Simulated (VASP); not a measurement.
Ti:

```xyz
2
Lattice="2.9500 0.0000 0.0000 -1.4750 2.5548 0.0000 0.0000 0.0000 4.6800" Properties=species:S:1:pos:R:3 pbc="T T T"
Ti    0.0000    1.7032    1.1700
Ti    1.4750    0.8516    3.5100
```

```yaml
Program: VASP 6.6.1
Task: relaxation of cell and atoms
Functional: PBE
Potentials_or_basis: VASP PAW PBE potentials, recommended
Cutoff: 250 eV
k_mesh: 18 × 18 × 10
Occupations: gaussian, width 0.1 eV
Spin: no spin polarisation
```

At the start: pressure -5.8 GPa; volume 17.64 Å³/atom.

Problem. How do energy, volume and symmetry change on relaxing?

Solution. After 11 steps the energy has fallen by 12.4 meV/atom and the volume is 16.96 Å³/atom (-3.8 %); space group P6_3/mmc (No. 194).

Step by step:
| step | energy change (eV) | largest force (eV/Å) | pressure (GPa) | volume (Å³) |
| --- | --- | --- | --- | --- |
| 1 | 0.0000 | 0.0000 | -5.82 | 35.27 |
| 2 | 0.0242 | 0.0000 | 8.84 | 32.10 |
| 3 | -0.0248 | 0.0000 | -0.06 | 33.94 |
| 4 | -0.0248 | 0.0000 | 0.01 | 33.92 |
| 5 | -0.0248 | 0.0000 | 0.03 | 33.92 |
| 6 | -0.0248 | 0.0000 | 0.03 | 33.92 |
| 7 | -0.0248 | 0.0000 | 0.03 | 33.92 |
| 8 | -0.0248 | 0.0000 | 0.03 | 33.92 |
| 9 | -0.0248 | 0.0000 | -0.04 | 33.93 |
| 10 | -0.0248 | 0.0000 | -0.01 | 33.92 |
| 11 | -0.0248 | 0.0000 | 0.00 | 33.92 |

Final structure:
```xyz
2
Lattice="2.9109 0.0000 0.0000 -1.4554 2.5209 0.0000 0.0000 0.0000 4.6228" Properties=species:S:1:pos:R:3 pbc="T T T"
Ti    0.0000    1.6806    1.1557
Ti    1.4554    0.8403    3.4671
```

Timing: the PBE cell relaxation behind this (2 atoms in its input) took 3.8 min of wall time on one MPI rank of Intel Xeon 6975P-C (Granite Rapids). Command: `mpirun -np 1 vasp_std > vasp.out`. The host was shared with other jobs.

Follow-up:

A setting needs another look in the VASP run above. ENCUT = 250 eV lies below the default cutoff (ENMAX) of the Ti_sv potential. An incomplete basis shows most in the stress, where it acts as a false pressure (Pulay stress), and so also in a relaxed cell. The usual choice for stresses is about 1.3 times the largest ENMAX.

So the calculation was run again with this line in the INCAR, all else as before:

```
ENCUT = 360
```

|  | first run | second run |
| --- | --- | --- |
| relaxed volume per atom (Å³) | 16.96 | 17.21 |
| relaxed length of the first cell vector (Å) | 2.911 | 2.928 |
| relaxed length of the third cell vector (Å) | 4.623 | 4.635 |

With the change the relaxed volume per atom grows by 0.25 Å³ (1.5 %). As far as this setting goes, the second run's values are the better ones. The other settings and the input cell are as before, and weren't tested.

Both runs used VASP 6.6.1, the later one in a build with local bug fixes that don't change this comparison. The second took 289 s on one core of an Intel Xeon 6975P-C, on a shared host.
